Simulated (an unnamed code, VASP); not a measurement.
# WS2 in two plane-wave programs, part 2 of 3

Aim: how closely do two programs agree when they are given the same cell, functional and k mesh? The cell is taken from a series of runs on this material, whose earlier steps may have relaxed, scaled, displaced or heated it; both programs get it as it stands.

VASP 6.6.1 and the unnamed code.

So far: Set-up; the unnamed code: zone-centre phonons, PBEsol.

## 3. VASP: zone-centre phonons, PBEsol

Level of this step: PBEsol, no spin polarisation; plane waves and PAW (W, S) (VASP).

The same cell, functional, mesh and smearing now go to VASP, with its own data sets.

Lines of VASP's logs that name or quote its potential files are left out.

Input file INCAR:

```
SYSTEM = WS2
PREC = Accurate
ENCUT = 600
EDIFF = 1E-08
NELM = 120
ISMEAR = 1
SIGMA = 0.2
LREAL = .FALSE.
ALGO = Normal
GGA = PS
NBANDS = 15
LASPH = .TRUE.
LORBIT = 11
LWAVE = .FALSE.
LCHARG = .FALSE.
ISIF = 2
LDIPOL = .TRUE.
IDIPOL = 3
DIPOL = 0.5 0.5 0.339
LVHAR = .TRUE.
IBRION = 8
GGA_COMPAT = .FALSE.
NELMDL = -8
KPAR = 2
```

Input file POSCAR:

```
WS2
1.0
    3.0500110794      0.0000000000      0.0000000000
   -1.5250055397      2.7230794605      0.0000000000
    0.0000000000      0.0000000000     29.5040000000
W S
1 2
Direct
    0.0000000000      0.0000000000      0.3389370933
    0.3294321983      0.6588643967      0.3938045605
    0.6705678017      0.3411356033      0.2840696261
```

Input file KPOINTS:

```
Automatic mesh
0
Gamma
15 15 1
0 0 0
```

The projector-augmented-wave data sets are W and S (PBE family, release 64).

On the command line:

```sh
$ mpirun -np 2 vasp_std
```

Output:

```text
[banner, memory and clock lines left out]
running    2 mpi-ranks, on    1 nodes
 distrk:  each k-point on    1 cores,    2 groups
 distr:  one band on    1 cores,    1 groups

 POSCAR found type information on POSCAR W S
 POSCAR found :  2 types and       3 ions
|                                                                             |
|               ----> ADVICE to this user running VASP <----                  |
|                                                                             |
|     You enforced a specific xc type in the INCAR file but a different       |
|     [... a line on the potential file left out ...]
|     I HOPE YOU KNOW WHAT YOU ARE DOING!                                     |
|                                                                             |

 LDA part: xc-table for (Slater+PW92), standard interpolation
 POSCAR, INCAR and KPOINTS ok, starting setup
 FFT: planning ... GRIDC
 FFT: planning ... GRID_SOFT
 FFT: planning ... GRID
 WAVECAR not read
 entering main loop
       N       E                     dE             d eps       ncg     rms          rms(c)
DAV:   1     0.145379374018E+03    0.14538E+03   -0.61960E+03  1920   0.952E+02
DAV:   2    -0.732651371929E+01   -0.15271E+03   -0.14358E+03  3401   0.170E+02
DAV:   3    -0.253716384065E+02   -0.18045E+02   -0.17858E+02  2676   0.732E+01
DAV:   4    -0.257408841576E+02   -0.36925E+00   -0.36728E+00  2624   0.130E+01
DAV:   5    -0.257500638433E+02   -0.91797E-02   -0.91760E-02  2705   0.197E+00
DAV:   6    -0.257504318999E+02   -0.36806E-03   -0.36805E-03  2697   0.399E-01
DAV:   7    -0.257504458299E+02   -0.13930E-04   -0.13930E-04  2787   0.722E-02
DAV:   8    -0.257504464218E+02   -0.59186E-06   -0.59212E-06  2712   0.144E-02    0.284E+01
DAV:   9    -0.246761458373E+02    0.10743E+01   -0.34396E+00  2992   0.136E+01    0.127E+01
DAV:  10    -0.246259509153E+02    0.50195E-01   -0.25125E+00  2484   0.119E+01    0.697E+00
DAV:  11    -0.243735977942E+02    0.25235E+00   -0.46787E-01  2455   0.579E+00    0.102E+00
DAV:  12    -0.243755843773E+02   -0.19866E-02   -0.68255E-02  2687   0.175E+00    0.426E-01
DAV:  13    -0.243730944242E+02    0.24900E-02   -0.90466E-03  2551   0.720E-01    0.193E-01
DAV:  14    -0.243730302217E+02    0.64203E-04   -0.88988E-04  2606   0.226E-01    0.752E-02
[...]
DAV:  24    -0.243732247311E+02   -0.62702E-05   -0.21872E-07  2371   0.152E-03    0.741E-04
DAV:  25    -0.243732264506E+02   -0.17195E-05   -0.27383E-08  2328   0.570E-04    0.444E-04
DAV:  26    -0.243732280104E+02   -0.15597E-05   -0.30544E-08  2107   0.638E-04    0.327E-04
DAV:  27    -0.243732282738E+02   -0.26344E-06   -0.19774E-09  2245   0.233E-04    0.277E-04
DAV:  28    -0.243732284165E+02   -0.14270E-06   -0.21419E-10  1934   0.133E-04    0.122E-04
DAV:  29    -0.243732284410E+02   -0.24443E-07    0.57940E-10  2024   0.613E-05    0.558E-05
DAV:  30    -0.243732284694E+02   -0.28461E-07    0.48325E-10  1667   0.981E-05    0.329E-05
DAV:  31    -0.243732284725E+02   -0.30718E-08    0.69468E-10  1723   0.415E-05
   1 F= -.24373228E+02 E0= -.24373056E+02  d E =-.517529E-03
 Linear response reoptimize wavefunctions to high precision
DAV:   1    -0.243732284727E+02   -0.24238E-09    0.73448E-10  1793   0.217E-05
DAV:   2    -0.243732284728E+02   -0.29104E-10    0.74923E-10  1772   0.835E-06
 Linear response DOF=           6
 Linear response progress:
  Degree of freedom:   1/  6
       N       E                     dE             d eps       ncg     rms          rms(c)
RMM:   1    -0.112631571807E+00   -0.11263E+00   -0.97590E-02  3577   0.183E+00
RMM:   2    -0.109493534819E+00    0.31380E-02   -0.35875E-03  3058   0.380E-01    0.135E-01
RMM:   3    -0.108981853713E+00    0.51168E-03   -0.32594E-04  3089   0.979E-02    0.763E-02
RMM:   4    -0.108820735337E+00    0.16112E-03   -0.30967E-04  3065   0.106E-01    0.116E-02
RMM:   5    -0.108840931033E+00   -0.20196E-04   -0.50339E-06  3435   0.150E-02    0.472E-03
RMM:   6    -0.108847285705E+00   -0.63547E-05   -0.54978E-07  3357   0.412E-03    0.121E-03
[...]
RMM:   8    -0.108848308717E+00    0.61498E-06   -0.19075E-08  3474   0.572E-04    0.958E-05
RMM:   9    -0.108848127770E+00    0.18095E-06   -0.26679E-08  3551   0.167E-04    0.494E-05
RMM:  10    -0.108847950621E+00    0.17715E-06    0.14772E-09  3428   0.703E-05    0.656E-06
RMM:  11    -0.108847961135E+00   -0.10514E-07   -0.15763E-09  3660   0.177E-05    0.353E-06
RMM:  12    -0.108847980428E+00   -0.19294E-07    0.70721E-09  3318   0.123E-05    0.891E-07
RMM:  13    -0.108847982708E+00   -0.22795E-08    0.40287E-09  3119   0.545E-06    0.403E-07
 first order change of Fermi-energy   0.33174E-02
 force on displaced ion       1 direction 1 : -10.990   0.000   0.000
 Linear response progress:
  Degree of freedom:   2/  6
       N       E                     dE             d eps       ncg     rms          rms(c)
RMM:   1    -0.112274344413E+00   -0.11227E+00   -0.97268E-02  3631   0.182E+00
RMM:   2    -0.109154042244E+00    0.31203E-02   -0.34071E-03  3089   0.384E-01    0.133E-01
RMM:   3    -0.108729253186E+00    0.42479E-03   -0.29748E-04  3152   0.941E-02    0.756E-02
RMM:   4    -0.108618246723E+00    0.11101E-03   -0.27090E-04  3159   0.987E-02    0.126E-02
RMM:   5    -0.108628094324E+00   -0.98476E-05   -0.85114E-06  3436   0.170E-02    0.775E-03
[...]
RMM:  10    -0.150071256504E+00   -0.23488E-04   -0.16147E-06  3461   0.414E-03    0.847E-04
RMM:  11    -0.150077144340E+00   -0.58878E-05   -0.13287E-07  3505   0.136E-03    0.439E-04
RMM:  12    -0.150080039716E+00   -0.28954E-05   -0.68842E-08  3630   0.133E-03    0.320E-04
RMM:  13    -0.150080904171E+00   -0.86446E-06   -0.19438E-08  3711   0.146E-03    0.195E-04
RMM:  14    -0.150078374486E+00    0.25297E-05    0.54030E-07  3760   0.737E-04    0.163E-04
[...]
RMM:  19    -0.150074555196E+00    0.52079E-07    0.44248E-08  3582   0.315E-05    0.732E-06
RMM:  20    -0.150074544968E+00    0.10228E-07    0.23985E-08  3524   0.317E-05    0.523E-06
RMM:  21    -0.150074563903E+00   -0.18935E-07    0.27950E-08  3384   0.159E-05    0.301E-06
RMM:  22    -0.150074636307E+00   -0.72404E-07    0.22763E-08  3445   0.165E-05    0.212E-06
RMM:  23    -0.150074677183E+00   -0.40876E-07    0.16081E-08  3079   0.126E-05    0.106E-06
RMM:  24    -0.150074756713E+00   -0.79529E-07    0.27043E-08  3391   0.134E-05    0.526E-07
RMM:  25    -0.150074772757E+00   -0.16045E-07    0.48108E-09  2458   0.114E-05    0.224E-07
RMM:  26    -0.150074774111E+00   -0.13535E-08    0.31432E-08  2269   0.112E-05    0.178E-07
 first order change of Fermi-energy   0.15426E+00
 force on displaced ion       1 direction 3 :   0.000   0.610 -22.110
 Linear response progress:
  Degree of freedom:   4/  6
       N       E                     dE             d eps       ncg     rms          rms(c)
RMM:   1    -0.906306844192E-01   -0.90631E-01   -0.10303E-03  8091   0.205E+00
RMM:   2    -0.898028625585E-01    0.82782E-03   -0.21820E-03  5570   0.371E-01    0.118E-01
RMM:   3    -0.900418405166E-01   -0.23898E-03   -0.13572E-04  5520   0.702E-02    0.670E-02
RMM:   4    -0.903425665238E-01   -0.30073E-03   -0.82674E-05  5661   0.475E-02    0.124E-02
RMM:   5    -0.902887614151E-01    0.53805E-04   -0.34236E-06  6076   0.118E-02    0.477E-03
RMM:   6    -0.902690404794E-01    0.19721E-04   -0.11756E-07  6066   0.354E-03    0.243E-03
RMM:   7    -0.902703602331E-01   -0.13198E-05    0.12112E-07  6218   0.769E-04    0.182E-03
RMM:   8    -0.902770381204E-01   -0.66779E-05    0.11643E-07  5841   0.957E-04    0.446E-04
RMM:   9    -0.902768460871E-01    0.19203E-06    0.12447E-07  6346   0.223E-04    0.225E-04
RMM:  10    -0.902763019036E-01    0.54418E-06   -0.50351E-08  6194   0.715E-05    0.646E-05
RMM:  11    -0.902762669938E-01    0.34910E-07   -0.25472E-08  6409   0.361E-05    0.850E-06
RMM:  12    -0.902762699226E-01   -0.29288E-08    0.21800E-08  6456   0.170E-05    0.537E-06
 first order change of Fermi-energy  -0.17755E-02
 force on displaced ion       2 direction 1 :  -7.314   0.023   0.004
 Linear response progress:
  Degree of freedom:   5/  6
       N       E                     dE             d eps       ncg     rms          rms(c)
RMM:   1    -0.924644616648E-01   -0.92464E-01   -0.11777E-03  4558   0.206E+00
RMM:   2    -0.913412276632E-01    0.11232E-02   -0.23213E-03  3150   0.379E-01    0.124E-01
RMM:   3    -0.915781132815E-01   -0.23689E-03   -0.15524E-04  3138   0.739E-02    0.702E-02
RMM:   4    -0.918811973592E-01   -0.30308E-03   -0.90023E-05  3238   0.502E-02    0.143E-02
RMM:   5    -0.918490350535E-01    0.32162E-04   -0.62718E-06  3433   0.136E-02    0.838E-03
RMM:   6    -0.918079334111E-01    0.41102E-04   -0.19997E-06  3312   0.714E-03    0.257E-03
RMM:   7    -0.918080665255E-01   -0.13311E-06   -0.54703E-08  3449   0.134E-03    0.179E-03
RMM:   8    -0.918165445301E-01   -0.84780E-05   -0.52794E-08  3261   0.109E-03    0.653E-04
RMM:   9    -0.918180397679E-01   -0.14952E-05   -0.20814E-08  3499   0.470E-04    0.229E-04
RMM:  10    -0.918178605581E-01    0.17921E-06    0.23449E-08  3521   0.998E-05    0.173E-04
RMM:  11    -0.918173766165E-01    0.48394E-06    0.57865E-08  3493   0.626E-05    0.482E-05
RMM:  12    -0.918171989050E-01    0.17771E-06   -0.12463E-08  3573   0.388E-05    0.149E-05
RMM:  13    -0.918171632056E-01    0.35699E-07   -0.22919E-08  3691   0.180E-05    0.622E-06
RMM:  14    -0.918171492537E-01    0.13952E-07   -0.24363E-08  3579   0.109E-05    0.263E-06
RMM:  15    -0.918171476650E-01    0.15887E-08   -0.33643E-08  3208   0.979E-06    0.741E-07
 first order change of Fermi-energy   0.39987E-01
 force on displaced ion       2 direction 2 :   0.000  -6.931   0.265
 Linear response progress:
  Degree of freedom:   6/  6
       N       E                     dE             d eps       ncg     rms          rms(c)
RMM:   1    -0.220308391505E+00   -0.22031E+00   -0.28593E-01  5624   0.262E+00
RMM:   2    -0.157995123488E+00    0.62313E-01   -0.23919E-02  3333   0.899E-01    0.425E-01
RMM:   3    -0.152613105848E+00    0.53820E-02   -0.20748E-02  3527   0.524E-01    0.326E-01
RMM:   4    -0.150504458518E+00    0.21086E-02   -0.21252E-03  3142   0.221E-01    0.178E-01
RMM:   5    -0.150748079856E+00   -0.24362E-03   -0.25179E-04  3192   0.824E-02    0.545E-02
RMM:   6    -0.150988968121E+00   -0.24089E-03   -0.22003E-05  3392   0.225E-02    0.147E-02
RMM:   7    -0.151015250072E+00   -0.26282E-04   -0.66561E-06  3326   0.126E-02    0.909E-03
RMM:   8    -0.151084805098E+00   -0.69555E-04   -0.14852E-06  3332   0.614E-03    0.236E-03
RMM:   9    -0.151141365632E+00   -0.56561E-04   -0.14759E-06  3354   0.451E-03    0.179E-03
RMM:  10    -0.151198554328E+00   -0.57189E-04   -0.15805E-06  3436   0.427E-03    0.117E-03
RMM:  11    -0.151229272190E+00   -0.30718E-04   -0.11066E-06  3583   0.303E-03    0.429E-04
RMM:  12    -0.151229138775E+00    0.13341E-06   -0.16248E-07  3548   0.841E-04    0.288E-04
RMM:  13    -0.151234498998E+00   -0.53602E-05   -0.82202E-07  3640   0.148E-03    0.177E-04
RMM:  14    -0.151232330186E+00    0.21688E-05    0.72053E-08  3742   0.692E-04    0.104E-04
RMM:  15    -0.151230178871E+00    0.21513E-05   -0.40953E-07  3778   0.504E-04    0.852E-05
RMM:  16    -0.151228847359E+00    0.13315E-05    0.20230E-07  3603   0.176E-04    0.525E-05
RMM:  17    -0.151227078207E+00    0.17692E-05    0.72062E-08  3712   0.164E-04    0.132E-05
RMM:  18    -0.151226554489E+00    0.52372E-06    0.45180E-08  3528   0.647E-05    0.525E-06
RMM:  19    -0.151226377764E+00    0.17672E-06    0.38003E-09  3507   0.368E-05    0.453E-06
RMM:  20    -0.151226368766E+00    0.89985E-08    0.11730E-08  3459   0.253E-05    0.170E-06
 first order change of Fermi-energy  -0.53576E+00
 force on displaced ion       2 direction 3 :   0.000   0.253 -17.193
 Linear response finished
```

## A fault in the set-up: the dipole correction in a response run

The input of VASP's phonon run in step 3 combines linear response (IBRION = 8) with the dipole correction (LDIPOL). VASP doesn't warn of that, but in this version the combination can spoil the modes that move atoms along the normal. The modes show it: a free slab can be moved in any direction at no cost, so three of them must be zero, yet only two lie within 10 cm⁻¹ of zero.

The rerun leaves the dipole correction out. Changes to INCAR:

```diff
-LDIPOL = .TRUE.
-IDIPOL = 3
-DIPOL = 0.5 0.5 0.339
-LVHAR = .TRUE.
-KPAR = 2
+KPAR = 8
```

KPAR shares the k points among the ranks. The runs of the test:

| run | LDIPOL |
| --- | --- |
| first run | on |
| rerun | off |
| finite displacements | on |

The modes in cm⁻¹, with imaginary ones negative and each column sorted, so that a row need not be the same vibration throughout:

| no. | first run | rerun | finite displacements |
| --- | --- | --- | --- |
| 1 | -36.5 | -0.2 | -0.1 |
| 2 | -0.1 | 0.0 | -0.1 |
| 3 | 0.0 | 0.0 | 0.0 |
| 4 | 235.6 | 235.5 | 233.2 |
| 5 | 250.7 | 250.7 | 250.1 |
| 6 | 276.2 | 276.2 | 276.3 |
| 7 | 278.3 | 278.3 | 278.2 |
| 8 | 381.5 | 381.0 | 381.0 |
| 9 | 424.6 | 387.5 | 387.4 |

Finite displacements (IBRION = 6) are an independent check, and do work with the dipole correction. Row by row, the rerun and that check differ by at most 2.4 cm⁻¹. The first run was on 2 MPI ranks of Intel Xeon Platinum 8375C at 2.90GHz (Ice Lake), shared host. The new runs used another build of VASP 6.6.1, on 8 MPI ranks of AMD EPYC (Zen 3) in a virtual machine, shared host.

Row by row, the first run and the rerun differ most at no. 1 (-36.5 against -0.2 cm⁻¹) and no. 9 (424.6 against 387.5 cm⁻¹). The new values replace the first ones. The other numbers above are still those of the first settings.

(Part 2 of 3 ends here.)

[Lines on the potential files, build, host, timing and source positions are cut from VASP's logs without a mark.]

[Logs are printed without paths, hosts, clocks, repeated set-up lines and the standing remarks that a program may print on its own settings, such as how far it seeks lower states.]

[Hosts, paths, dates, database ids (printed as entryN), source tags and the programs' standing remarks are cut or masked in the printed files.]

[VASP runs that did not converge can be left out without a line of their own.]
